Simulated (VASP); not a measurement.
Here is a VASP 6.6.1 calculation.

File INCAR:

```
SYSTEM = PtSeO
  PREC = Accurate
  ENCUT = 800
  EDIFF = 1E-7
  ISMEAR = -1
  SIGMA = 0.02
  LREAL = .False.
  LASPH = .True.
  NELM = 300
  ALGO = Normal
  ISIF = 3
  LWAVE = .False.
  LCHARG = .False.
  LDIPOL = .True.
  IDIPOL = 3
  DIPOL = 0.5 0.5 0.500
  GGA = PE
  IBRION = 2
  NSW = 80
  EDIFFG = -0.005
  GGA_COMPAT = .False.
  NELMIN = 4
  NELMDL = -8
  AMIX = 0.1
  BMIX = 1E-4
  AMIX_MAG = 0.4
  BMIX_MAG = 1E-4
  KPAR = 4
```

KPOINTS

```
regular mesh
0
Gamma
  12 12 1
  0 0 0
```

The input POSCAR:

```
PtSeO
1.0
    3.0244357850      0.0000000000      0.0000000000
   -1.5122178925      2.6192382219      0.0000000000
    0.0000000000      0.0000000000     18.0000000000
Pt O Se
1 1 1
Direct
    0.3333333333      0.6666666667      0.5000000000
    0.6666666667      0.3333333333      0.5820275672
    0.6666666667      0.3333333333      0.4179724328
```

Potentials or basis: VASP PAW PBE potentials, release 64 (Pt, O, Se).

Command:

```console
$ cat potpaw_PBE.64/Pt/POTCAR potpaw_PBE.64/O/POTCAR potpaw_PBE.64/Se/POTCAR > POTCAR
$ mpirun -np 4 vasp_std > vasp.out
```

Problem. What does it give for the band gap on the k mesh?

Solution. 1.24 eV (least direct gap 1.35 eV).

Problem. What does it give for the space group after relaxing (to 0.1 Å)?

Solution. P3m1 (No. 156).

Problem. Predict the relaxed cell.

Solution. a = 3.949 Å, b = 3.949 Å, c = 13.619 Å, α = 90.00°, β = 90.00°, γ = 120.00°.

Final structure:
```xyz
3
Lattice="3.9489 0.0000 0.0000 -1.9744 3.4198 0.0000 0.0000 0.0000 13.6192" Properties=species:S:1:pos:R:3 pbc="T T T"
Pt    0.0000    2.2799    6.7637
O     1.9744    1.1399    7.7495
Se    1.9744    1.1399    5.9156
```

Caveat: the relaxation moved the vacuum too, so the length across it says nothing of the material; spin-orbit coupling is left out, which moves the levels of the heavy elements.

Run time: the PBE cell relaxation behind this (3 atoms in its input) took 29 min on 4 MPI ranks of AMD EPYC 7R13 (Zen 3). The host was shared, so the time is rough.

A second look at the settings:

There is a fault in the input of the VASP run above. ISIF = 3 relaxes the whole cell, including the vector across the vacuum. That length has no physical value to relax to, so the relaxed volume means nothing, and if the vacuum shrinks the periodic images begin to interact. Only the in-plane vectors should relax.

The run was repeated with this line in the INCAR, all else as before:

```
LATTICE_CONSTRAINTS = .TRUE. .TRUE. .FALSE.
```

|  | first run | second run |
| --- | --- | --- |
| length of the vector across the vacuum (Å) | 13.619 | 18.000 |
| relaxed length of the first cell vector (Å) | 3.949 | 3.949 |
| relaxed length of the second cell vector (Å) | 3.949 | 3.949 |
| gap on the k mesh (eV) | 1.24 | 1.24 |

The first run's third vector and volume are artefacts of the relaxation. The in-plane vectors agree to 0.002 Å, so those stand.

Both runs used VASP 6.6.1, the later one in a build with local bug fixes that don't change this comparison. The second took 50 min on one core of an Intel Xeon 6975P-C, on a shared host.
